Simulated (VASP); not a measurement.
# InP: G0W0 on PBE, by k mesh and long-wave term of the screening

InP, F-43m (no. 216), 2 atoms in the cell. PBE, GW; PAW potentials In_d_GW, P_GW (PBE set).

| k mesh | Long-wave term of the screening | Quasiparticle gap on the mesh (eV) | Gap of the starting point on the mesh (eV) | Quasiparticle gap at the zone centre (eV) | Starting gap at the zone centre (eV) | Correction of the gap between the band edges on the mesh (eV) | Time (s) |
|---|---|---|---|---|---|---|---|
| 3 × 3 × 3 | perturbation theory (k.p) | 1.23 | 0.67 | 1.23 | 0.67 | 0.56 | 17 |
| 3 × 3 × 3 | finite differences along k (LPEAD) | 1.53 | 0.67 | 1.53 | 0.67 | 0.86 | 16 |
| 4 × 4 × 4 | perturbation theory (k.p) | 1.27 | 0.69 | 1.27 | 0.69 | 0.58 | 36 |
| 4 × 4 × 4 | finite differences along k (LPEAD) | ? | ? | ? | ? | ? | 37 |
| 6 × 6 × 6 | perturbation theory (k.p) | 1.30 | 0.70 | 1.30 | 0.70 | 0.60 | 173 |
| 6 × 6 × 6 | finite differences along k (LPEAD) | 1.36 | 0.70 | 1.36 | 0.70 | 0.65 | 168 |

What would be expected in the open row?

Answer: Quasiparticle gap on the mesh (eV): 1.44, Gap of the starting point on the mesh (eV): 0.69, Quasiparticle gap at the zone centre (eV): 1.44, Starting gap at the zone centre (eV): 0.69, Correction of the gap between the band edges on the mesh (eV): 0.75.

Limits: spin-orbit coupling is left out, which changes the gap somewhat with In; rows 1, 2: the gaps are those between levels on the mesh, so a band edge that lies off it isn't seen; an odd mesh misses the points of the zone boundary, where band edges often lie; rows 3, 4, 5, 6: the gaps are those between levels on the mesh, so a band edge that lies off it isn't seen.

## Input of the first row

INCAR.step1:
```
PREC = Accurate
ENCUT = 350
ISMEAR = 0
SIGMA = 0.05
LASPH = T
LREAL = F
GGA = PE
ALGO = Normal
EDIFF = 1E-8
NELM = 150
LWAVE = T
LCHARG = F
KPAR = 4
```

INCAR.step2, as INCAR.step1 but for:
```
- ALGO = Normal
- NELM = 150
+ ALGO = Exact
+ NELM = 1
+ ISTART = 1
+ NBANDS = 144
+ LOPTICS = T
```

INCAR.step3:
```
PREC = Accurate
ENCUT = 350
ISMEAR = 0
SIGMA = 0.05
LASPH = T
LREAL = F
GGA = PE
ALGO = EVGW0
NBANDS = 144
NBANDSGW = 13
ENCUTGW = 130
NOMEGA = 50
PRECFOCK = Fast
ISTART = 1
LWAVE = F
LCHARG = F
NELMGW = 1
OMEGAMAX = 20
KPAR = 4
```

KPOINTS:
```
k-points
0
Gamma
  3 3 3
```

POSCAR:
```
InP
1.0
    0.0000000000      2.9305000000      2.9305000000
    2.9305000000      0.0000000000      2.9305000000
    2.9305000000      2.9305000000      0.0000000000
In P
1 1
Direct
    0.0000000000      0.0000000000      0.0000000000
    0.7500000000      0.7500000000      0.7500000000
```

Commands (each step's output is kept before the next begins):
```
cat potpaw_PBE.64/In_d_GW/POTCAR potpaw_PBE.64/P_GW/POTCAR > POTCAR
cp INCAR.step1 INCAR
mpirun -np 4 vasp_std > vasp.out
cp INCAR.step2 INCAR
mpirun -np 4 vasp_std > vasp.out
cp INCAR.step3 INCAR
mpirun -np 4 vasp_std > vasp.out
```

Changes of the last row against the first:
```
(step 2)
+ LPEAD = True
(KPOINTS)
-  3 3 3
+  6 6 6
```

VASP 6.6.1 took 17 s on 4 cores (Intel Xeon 6975P-C (Granite Rapids)), a shared host.

A second look at the settings:

The output of the VASP runs behind these results holds a warning:

```
Automatic setting of frequency mesh for GW failed. Frequency mesh
properly not suitable for determining QP energies. Consider
increasing number of kpoints.
```

The frequency grid is too coarse. The warning speaks of k-points, but it appears when OMEGAMAX/NOMEGA is more than about half the Kohn–Sham gap, and a denser frequency grid ends it on the same k mesh.

The runs in the next table were repeated with the change shown and all else as before, and then once more to test whether that is enough. The warning no longer appears.

| run | change | quantity | first run | second run | third run |
| --- | --- | --- | --- | --- | --- |
| InP, PBE, 3×3×3 mesh, LPEAD .TRUE. | NOMEGA 50 → 112, then NOMEGA 208 | quasiparticle gap (eV) | 1.53 | 1.48 | 1.46 |
| InP, PBE, 4×4×4 mesh | NOMEGA 50 → 112, then NOMEGA 208 | quasiparticle gap (eV) | 1.27 | 1.22 | 1.21 |
| InP, PBE, 6×6×6 mesh | NOMEGA 50 → 112, then NOMEGA 208 | quasiparticle gap (eV) | 1.30 | 1.26 | 1.25 |
| InP, PBE, 4×4×4 mesh, LPEAD .TRUE. | NOMEGA 50 → 112, then NOMEGA 208 | quasiparticle gap (eV) | 1.44 | 1.40 | 1.39 |
| InP, PBE, 3×3×3 mesh | NOMEGA 50 → 112, then NOMEGA 208 | quasiparticle gap (eV) | 1.23 | 1.20 | 1.19 |
| InP, PBE, 6×6×6 mesh, LPEAD .TRUE. | NOMEGA 50 → 112, then NOMEGA 208 | quasiparticle gap (eV) | 1.36 | 1.34 | 1.33 |

The first change moves the values by up to 0.05 eV, and the next by up to 0.02 eV, which is a guide to the uncertainty that this setting still leaves. The k mesh, the bands and the response cutoff are unchanged, so this says nothing about their convergence.

All runs used VASP 6.6.1, the later ones in a build with local bug fixes that don't change this comparison. The second runs took 52 s to 24 min each on one core of an Intel Xeon, on a shared host.
